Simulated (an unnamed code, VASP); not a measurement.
# HfS2 in two plane-wave programs, part 2 of 2

Wanted: the spread between two codes on one cell, functional and k mesh.

VASP 6.6.1 and the unnamed code.

So far: Set-up; VASP: G0W0 gap, PBE.

**3. The unnamed code: G0W0 gap, PBE**

Level of this step: the unnamed code beside VASP: G0W0 on Kohn-Sham DFT, plane waves, PBE, G0W0 (unnamed code).

The unnamed code runs on its default PAW (the set named soft_2) files.

The same cell, functional and mesh now go to the unnamed code, which takes its cutoff from its data sets.

Input file input.yaml:

```yaml
crystal:
  lattice:
    - [3.6760608218, 0.0, 0.0]
    - [-1.8380304109, 3.1835620575, 0.0]
    - [0.0, 0.0, 6.05556247]
  atoms:
    - { symbol: Hf, position: [0.0, 0.0, 0.0] }
    - { symbol: S, position: [0.3333333333, 0.6666666667, 0.2388795108] }
    - { symbol: S, position: [0.6666666667, 0.3333333333, 0.7611204892] }
hamiltonian:
  xc: pbe
  pseudopotentials: { kind: paw }
kpoints:
  mp_grid: { grid: [6, 6, 4] }
scf:
  occupations: { method: fixed }
gw:
  n_empty_bands: 284
  ecut_chi: 150.0
  qp_bands: [v2, c2]
  qp_kpoints: band_edges
  screening: { model: contour_deformation }
```

Launch:

```bash
> dft run input.yaml --threads 4 --pin off --max-ram 9216MiB --backend cpu --events-out ev --progress --plain --runs-dir out
```

Numbers of over 12 decimals in the logs are rounded to 6 here.

Output:

```text
Engine: dft, aarch64-unknown-linux-gnu
Pseudopotentials: kind: paw
Pseudopotential: Hf, paw, valence charge 26, recommended cutoff 420 eV (normal), Hf.paw
Pseudopotential: S, paw, valence charge 6, recommended cutoff 420 eV (normal), S.paw
Functional definition: PBE
  parameter kappa = 0.804
  parameter beta = 0.066725
  exchange = pbe_x(kappa = kappa, mu = beta*pi^2/3)
  correlation = pbe_c(beta = beta)
Crystal: 3 atoms, lattice volume = 70.868 Å³
Basis set: ecut = 420 eV, 1389 PW (Γ)
Bands: 23, of which v1, the nominal top of the filled ones, is band 19 counted from 1 (18 counted from 0)
Symmetry: 12 space group operations
Space group: P-3m1 (ITA 164), of the structure as read, at distance tolerance 4.1e-5 Å
k-points: 24 of 144
Non-local potential: Hf, projectors of the file, l = 0: 3, l = 1: 2, l = 2: 2, l = 3: 3
Non-local potential: S, projectors of the file, l = 0: 2, l = 1: 2, l = 2: 2
PAW form: soft (Blöchl's): semilocal exchange-correlation on the pseudo side does not see the compensation charge
PAW one-centre angular grid: Hf, 590 points (default); XC on 64 Gauss nodes
PAW one-centre angular grid: S, 110 points (default); XC on 64 Gauss nodes
Initial density: superposition of atomic densities (neutral atoms: chi_scale 0, normalization atom), corrected by the library's trained network
Initial wavefunctions: pseudopotential atomic-orbital guess
Functional: x = pbe(κ = 0.804, μ = 0.219515), c = pbe(β = 0.066725)
SCF iter   1: F=—  HF=-17530.179948 eV  |F-HF|=—  |Δ(HF+E_count)|=         —  Δρ=1.34e-3  dr2=6.88e-4  ethr=1.77e-3  ⟨swp⟩=4.9  Hψ=2087  notcnv=0  defer=42
preconditioner: auto → Resta (q_TF=auto, 2.459 Å⁻¹)  ε∞=5.3  [insulator: Δε(μ)=1.197 eV  Ē_g=11.677 eV  n_scr=22 (ndim 8)  ℏωp=24.2 eV  f_vac=0.105  ε∞_Penn≈5.3]
SCF iter   2: F=—  HF=-17530.179546 eV  |F-HF|=—  |Δ(HF+E_count)|=   4.02e-4  Δρ=7.92e-4  dr2=2.53e-4  ethr=1.81e-6  ⟨swp⟩=2.7  Hψ=1267  notcnv=0  defer=45
SCF iter   3: F=—  HF=-17530.179873 eV  |F-HF|=—  |Δ(HF+E_count)|=   3.27e-4  Δρ=1.38e-4  dr2=3.16e-5  ethr=6.66e-7  ⟨swp⟩=2.0  Hψ=938  notcnv=0  defer=44
SCF iter   4: F=—  HF=-17530.179863 eV  |F-HF|=—  |Δ(HF+E_count)|=   1.00e-5  Δρ=9.25e-5  dr2=1.33e-5  ethr=8.31e-8  ⟨swp⟩=2.5  Hψ=945  notcnv=0  defer=2
SCF iter   5: F=—  HF=-17530.179871 eV  |F-HF|=—  |Δ(HF+E_count)|=   7.94e-6  Δρ=8.11e-5  dr2=9.43e-6  ethr=3.49e-8  ⟨swp⟩=2.1  Hψ=922  notcnv=0  defer=2
SCF iter   6: F=—  HF=-17530.179870 eV  |F-HF|=—  |Δ(HF+E_count)|=   1.05e-6  Δρ=1.91e-5  dr2=4.12e-7  ethr=2.48e-8  ⟨swp⟩=2.0  Hψ=903  notcnv=0  defer=3
SCF iter   7: F=-17530.179871 eV  HF=-17530.179870 eV  |F-HF|=3.66e-8  |Δ(HF+E_count)|=   5.43e-7  Δρ=5.26e-6  dr2=2.70e-8  ethr=2.63e-10  ⟨swp⟩=5.4  Hψ=1950  notcnv=0
SCF 1 converged in 7 iterations: F = -17530.179871 eV  dr2 = 2.70e-8
  greatest PAW one-centre occupation: 0.999 electrons in one spin orbital (limit 2), on the Hf atom at site 0 (counted from 0), in its partial waves of l = 0
NSCF: frozen V_eff on 24 k-points
G₀W₀ screening: q 1/24
G₀W₀ screening: q 2/24 (q-point 16)
G₀W₀ screening: q 3/24 (q-point 18)
G₀W₀ screening: q 4/24 (q-point 19)
G₀W₀ screening: q 5/24 (q-point 20)
G₀W₀ screening: q 6/24 (q-point 21)
G₀W₀ screening: q 7/24 (q-point 4)
G₀W₀ screening: q 8/24 (q-point 5)
G₀W₀ screening: q 9/24 (q-point 6)
G₀W₀ screening: q 10/24 (q-point 7)
G₀W₀ screening: q 11/24 (q-point 8)
G₀W₀ screening: q 12/24 (q-point 9)
G₀W₀ screening: q 13/24 (q-point 10)
G₀W₀ screening: q 14/24 (q-point 11)
G₀W₀ screening: q 15/24 (q-point 13)
G₀W₀ screening: q 16/24 (q-point 15)
G₀W₀ screening: q 17/24
G₀W₀ screening: q 18/24 (q-point 23)
G₀W₀ screening: q 19/24 (q-point 12)
G₀W₀ screening: q 20/24 (q-point 14)
G₀W₀ screening: q 21/24 (q-point 2)
G₀W₀ screening: q 22/24
G₀W₀ screening: q 23/24 (q-point 24)
G₀W₀ screening: q 24/24 (q-point 3)
G₀W₀ self-energy: k 1/18
G₀W₀ self-energy: k 2/18
G₀W₀ self-energy: k 3/18
G₀W₀ self-energy: k 4/18
G₀W₀ self-energy: k 5/18
G₀W₀ self-energy: k 6/18
G₀W₀ self-energy: k 7/18
G₀W₀ self-energy: k 8/18
G₀W₀ self-energy: k 9/18
G₀W₀ self-energy: k 10/18
G₀W₀ self-energy: k 11/18
G₀W₀ self-energy: k 12/18
G₀W₀ self-energy: k 13/18
G₀W₀ self-energy: k 14/18
G₀W₀ self-energy: k 15/18
G₀W₀ self-energy: k 16/18
G₀W₀ self-energy: k 17/18
G₀W₀ self-energy: k 18/18
SCF converged after 7 iterations
Free energy (F): -17530.179871 eV
Harris-Foulkes:  -17530.179870 eV  (|F-HF|=3.66e-8)
Internal energy: -17530.179871 eV  (E = F + TS)
E sigma→0 (E₀):  -17530.179871 eV
Fermi energy:    8.154416 eV
--- Per-component energies (eV) ---
  E_band       = -241.282035
  E_kinetic    = 632.212689
  E_local      = -8435.549116  (includes V_loc(G=0)·N_el)
  E_nonlocal   = -1187.130825
  E_hartree    = 3886.445642
  E_xc         = -493.321641
  E_vxc        = -439.745627  (∫ρ·V_xc dr)
  E_paw        = -8126.988529  (= ΣΔE_a)
  E_vpaw       = 1416.040566  (= ΣTr[D̂ρ^β])
  E_aug_tail   = 0.000002  (compensation charges beyond the density's cutoff)
  E_ewald      = -3805.848093
  E_smearing   = -0.000000  (= −TS)
  E_closure    = -0.000000  (closes the sum)
  Σ components = -17530.179871   (vs F -17530.179871, Δ=0.00e0)
--- Band table (eV; the first three rows and the last of 24) ---
  k-point 0: bands = [... 15 lower, 5.4965, 8.1113, 8.1113, 8.1544, 10.1707, 10.1707, 10.8080, 13.4888]
  k-point 1: bands = [... 15 lower, 5.5109, 7.4087, 8.0630, 8.0630, 10.1552, 10.1552, 10.9505, 13.7268]
  k-point 2: bands = [... 15 lower, 5.5256, 6.6045, 8.0153, 8.0153, 10.1396, 10.1396, 11.0157, 13.8932]
  k-point 23: bands = [... 15 lower, 4.6631, 6.1557, 6.4565, 6.4565, 10.9101, 11.5326, 11.5326, 14.2611]
--- G₀W₀: contour deformation, 7 samples at zero and on the imaginary axis and 1 off it, 144 q-points, 284 empty bands' worth ---
  eigenvalues of the whole cell's RPA ε∞ on this k-mesh (on a slab, of 1 + 4πα/V) = 4.3103, 10.6097, 10.6097; static W/v taken at q = 0 is 0.109314
  bands read: the sum over 303 bands ends inside a degenerate multiplet in 1 slot, whose members it reads at an even weight; the widest, k=22: bands 303 to 304 (counted from 1) at 1/2 each
  gw.qp_kpoints: band_edges: 18 of 24 stored k-points solved, in 1 pass; an edge of the gap read off the rows below is read off those points alone
    valence top: of the k-points left out ik 15 came nearest to being solved in a further pass, in band 19 (counted from 1, as in the quasiparticle table): it holds the edge there only if its correction is more favourable than any solved in that band by at least 0.540 eV; those differ by 0.107 eV
    conduction bottom: of the k-points left out ik 19 came nearest to being solved in a further pass, in band 20 (counted from 1, as in the quasiparticle table): it holds the edge there only if its correction is more favourable than any solved in that band by at least 0.826 eV; those differ by 0.124 eV
    ik  band        ε_KS         Σx   Σc(E_QP)       V_xc       Z   E_QP_lin       E_QP  E_QP is
     0    18      8.1113   -18.5887     1.6841   -16.2670  0.7464     7.4659     7.4738  root
     0    19      8.1544   -18.2905     1.8010   -15.8468  0.7391     7.5028     7.5117  root
     0    20     10.1707   -10.6957    -4.7630   -15.8701  0.7511    10.5860    10.5822  root
     0    21     10.1707   -10.6957    -4.7630   -15.8701  0.7511    10.5860    10.5822  root
     1    18      8.0630   -18.5459     1.7036   -16.2018  0.7459     7.4144     7.4226  root
     1    19      8.0630   -18.5459     1.7036   -16.2018  0.7459     7.4144     7.4226  root
     1    20     10.1552   -10.6612    -4.7536   -15.8239  0.7514    10.5682    10.5644  root
     1    21     10.1552   -10.6612    -4.7536   -15.8239  0.7514    10.5682    10.5644  root
     2    18      8.0153   -18.5063     1.7239   -16.1389  0.7453     7.3635     7.3719  root
     2    19      8.0153   -18.5063     1.7239   -16.1389  0.7453     7.3635     7.3719  root
     2    20     10.1396   -10.6266    -4.7439   -15.7774  0.7518    10.5502    10.5465  root
     2    21     10.1396   -10.6266    -4.7439   -15.7774  0.7518    10.5502    10.5465  root
     3    18      7.5356   -18.0994     1.6903   -15.7827  0.7422     6.9004     6.9092  root
     3    19      8.1236   -18.3544     1.8358   -15.8872  0.7377     7.4837     7.4923  root
     3    20     10.0751   -10.4292    -4.5488   -15.3410  0.7520    10.4409    10.4380  root
     3    21     10.8859   -11.0919    -4.9323   -16.4147  0.7365    11.2811    11.2764  root
     4    18      7.5718   -18.1112     1.6635   -15.8247  0.7428     6.9403     6.9488  root
     4    19      7.8146   -18.1149     1.9195   -15.5445  0.7361     7.1535     7.1637  root
     4    20     10.0480   -10.3578    -4.5652   -15.2864  0.7528    10.4142    10.4113  root
     4    21     10.8819   -11.1064    -4.9082   -16.4012  0.7368    11.2730    11.2684  root
     5    18      7.2981   -17.7352     2.1550   -14.8962  0.7297     6.5997     6.6141  root
     5    19      7.4843   -18.0348     1.7092   -15.6947  0.7417     6.8444     6.8534  root
     5    20     10.0274   -10.3521    -4.5261   -15.2334  0.7540    10.3853    10.3826  root
     5    21     10.8899   -11.1222    -4.9255   -16.4372  0.7363    11.2839    11.2793  root
[...]
20    18      6.2427   -18.3784     2.5332   -15.2078  0.7064     5.5933     5.6053  root
    20    19      6.7983   -18.0240     2.4124   -14.9207  0.7201     6.0910     6.1074  root
    20    20     10.3393   -10.7012    -4.4163   -15.4305  0.7458    10.6548    10.6523  root
    20    21     11.4990   -10.7236    -5.2289   -16.3476  0.7284    11.8990    11.8941  root
    23    18      6.4565   -18.5270     2.4669   -15.4496  0.7056     5.8338     5.8460  root
    23    19      6.4565   -18.5270     2.4669   -15.4496  0.7056     5.8338     5.8460  root
    23    20     10.9101   -10.3943    -5.2241   -16.0305  0.7402    11.3272    11.3222  root
    23    21     11.5326   -10.5823    -5.2012   -16.1628  0.7259    11.9164    11.9120  root
```

Elapsed: 6.3 min, on 4 threads of Arm Neoverse V1, shared host; peak memory 1 GiB; 24 min of CPU time.

In the SCF lines HF is the Harris–Foulkes energy and dr2 the Hartree energy of the density residual, in eV; the loop may stop once dr2 is under the threshold and the program's other checks hold. Hψ counts applications of the Hamiltonian.

**4. Comparison**

Known differences besides the potentials themselves: the two programs' PAW sets differ in cores and partial waves; the data sets hold 38 valence electrons in the unnamed code (default PAW (the set named soft_2) files) and 24 in VASP; the cutoff is 420 eV in the unnamed code and 330 eV in VASP; the unnamed code integrates over frequency by contour deformation, VASP on a grid of NOMEGA points. Total energies have different zeros and are not compared.

Both answers:

```tsv
quantity	unnamed code	VASP	difference
G0W0 gap on the mesh (eV)	2.15	2.41	-0.26
PBE gap under it (eV)	1.20	1.20	0.00
```

VASP's log warns that its frequency grid doesn't suit quasiparticle energies on this mesh.

**5. Other set-ups**

Further runs change the set-up of one program: the unnamed code's method, potentials or start, or VASP's data sets, cutoff or form of LDA. The table gives the unnamed code less VASP for each quantity, since a change that brings one quantity closer may part another.

```tsv
run	G0W0 gap on the mesh (eV)	PBE gap under it (eV)
as above	-0.26	-0.0023
The unnamed code's larger PAW set (cutoff 620 eV)	-0.28	-0.0045
norm-conserving potentials (cutoff 789 eV)	-0.24	0.023
```

Wall times of the further runs, in the table's order: the unnamed code 7.3 min and the unnamed code 6 min, on 4 threads of Arm Neoverse V1, shared host.

**6. What came out**

| Property | Result |
| --- | --- |
| difference in G0W0 gap on the mesh (G0W0 gap, PBE) | -0.26 eV |

In words: The difference in G0W0 gap on the mesh is -0.26 eV (G0W0 gap, PBE), beyond the 0.15 eV picked in this series as the mark of a large difference. G0W0 gap, PBE, the unnamed code's larger PAW set (cutoff 620 eV): the difference in PBE gap under it goes from -0.0023 to -0.0045 eV. G0W0 gap, PBE, norm-conserving potentials (cutoff 789 eV): the difference in PBE gap under it goes from -0.0023 to 0.023 eV. How closely two codes agree says nothing of how well the functional describes the real material.

**Going back to the frequency grid**

The run discussed here is from an earlier part, so its input isn't shown above.

The log of VASP's G0W0 run holds a warning that should have been acted on:

```text
 -----------------------------------------------------------------------------
|                                                                             |
|           W    W    AA    RRRRR   N    N  II  N    N   GGGG   !!!           |
|           W    W   A  A   R    R  NN   N  II  NN   N  G    G  !!!           |
|           W    W  A    A  R    R  N N  N  II  N N  N  G       !!!           |
|           W WW W  AAAAAA  RRRRR   N  N N  II  N  N N  G  GGG   !            |
|           WW  WW  A    A  R   R   N   NN  II  N   NN  G    G                |
|           W    W  A    A  R    R  N    N  II  N    N   GGGG   !!!           |
|                                                                             |
|     Automatic setting of frequency mesh for GW failed. Frequency mesh       |
|     properly not suitable for determining QP energies. Consider             |
|     increasing number of kpoints.                                           |
|                                                                             |
 -----------------------------------------------------------------------------
```

The input set NOMEGA = 48 and nothing else about the grid, which reaches 351 eV with a spacing of 0.79 eV near 10 eV. Its first step, 0.93 eV, is too large beside a starting gap of 1.20 eV. The warning suggests more k points, but the grid itself can be refined on the same mesh. Unless CSHIFT is set, fewer frequencies also mean a wider broadening of the response, and a wide broadening shifts the quasiparticle levels.

The rerun takes more frequencies, sets the end of the grid's dense part (OMEGAMAX), and fixes CSHIFT so that grid and broadening can be tested one at a time. After a fresh ground state and empty bands, the GW step runs with these changes:

```diff
-NOMEGA = 48
+NOMEGA = 384
+MAXMEM = 1400
+OMEGAMAX = 30
+CSHIFT = 0.2
```

MAXMEM only caps each rank's memory. All runs of the test:

| run | NOMEGA | OMEGAMAX (eV) | CSHIFT (eV) | spacing near 10 eV (eV) | grid warning | gap (eV) |
| --- | --- | --- | --- | --- | --- | --- |
| first run | 48 | default | default | 0.79 | yes | 2.410 |
| the same again | 48 | default | default | 0.79 | yes | 2.410 |
| test | 192 | 30 | 0.4 | 0.31 | no | 2.205 |
| test | 192 | 30 | 0.2 | 0.31 | no | 2.184 |
| rerun | 384 | 30 | 0.2 | 0.15 | no | 2.182 |

Doubling the grid from 192 to 384 points moves the gap by 3 meV, and the warning is gone. Halving the broadening from 0.4 to 0.2 eV moves it by 21 meV. So the frequency integration is now good to about 0.02 eV. Differences are taken before rounding. The first run was on 8 MPI ranks of AMD EPYC 7R43 (Zen 3), shared host. The new runs used another build of VASP 6.6.1, on 8 MPI ranks of AMD EPYC (Zen 4) in a virtual machine, shared host.

The quasiparticle gap on this mesh is 2.18 eV, not 2.41 eV: the first grid put it 0.23 eV (10 %) too high. The GW correction to the starting gap is +0.98 eV in place of +1.21 eV. Any other number that rests on VASP's first quasiparticle levels is still that of the coarse grid. The reruns keep the bands, response cutoff and k mesh of the first, so they say nothing about convergence in those.

Beside the unnamed code, whose run is unchanged:

| quantity (eV) | unnamed code | VASP, first | VASP, rerun | difference, first | difference, rerun |
| --- | --- | --- | --- | --- | --- |
| G0W0 gap | 2.15 | 2.41 | 2.18 | -0.26 | -0.03 |

The two programs' G0W0 gaps were 0.26 eV apart, and now are 0.03 eV apart. Most of the first difference came from VASP's frequency grid.

[Lines on the potential files, build, host, timing and source positions are cut from VASP's logs without a mark.]

[Logs are printed without paths, hosts, clocks, repeated set-up lines and the standing remarks that a program may print on its own settings, such as how far it seeks lower states.]

[Hosts, paths, dates, database ids (printed as entryN), source tags and the programs' standing remarks are cut or masked in the printed files.]
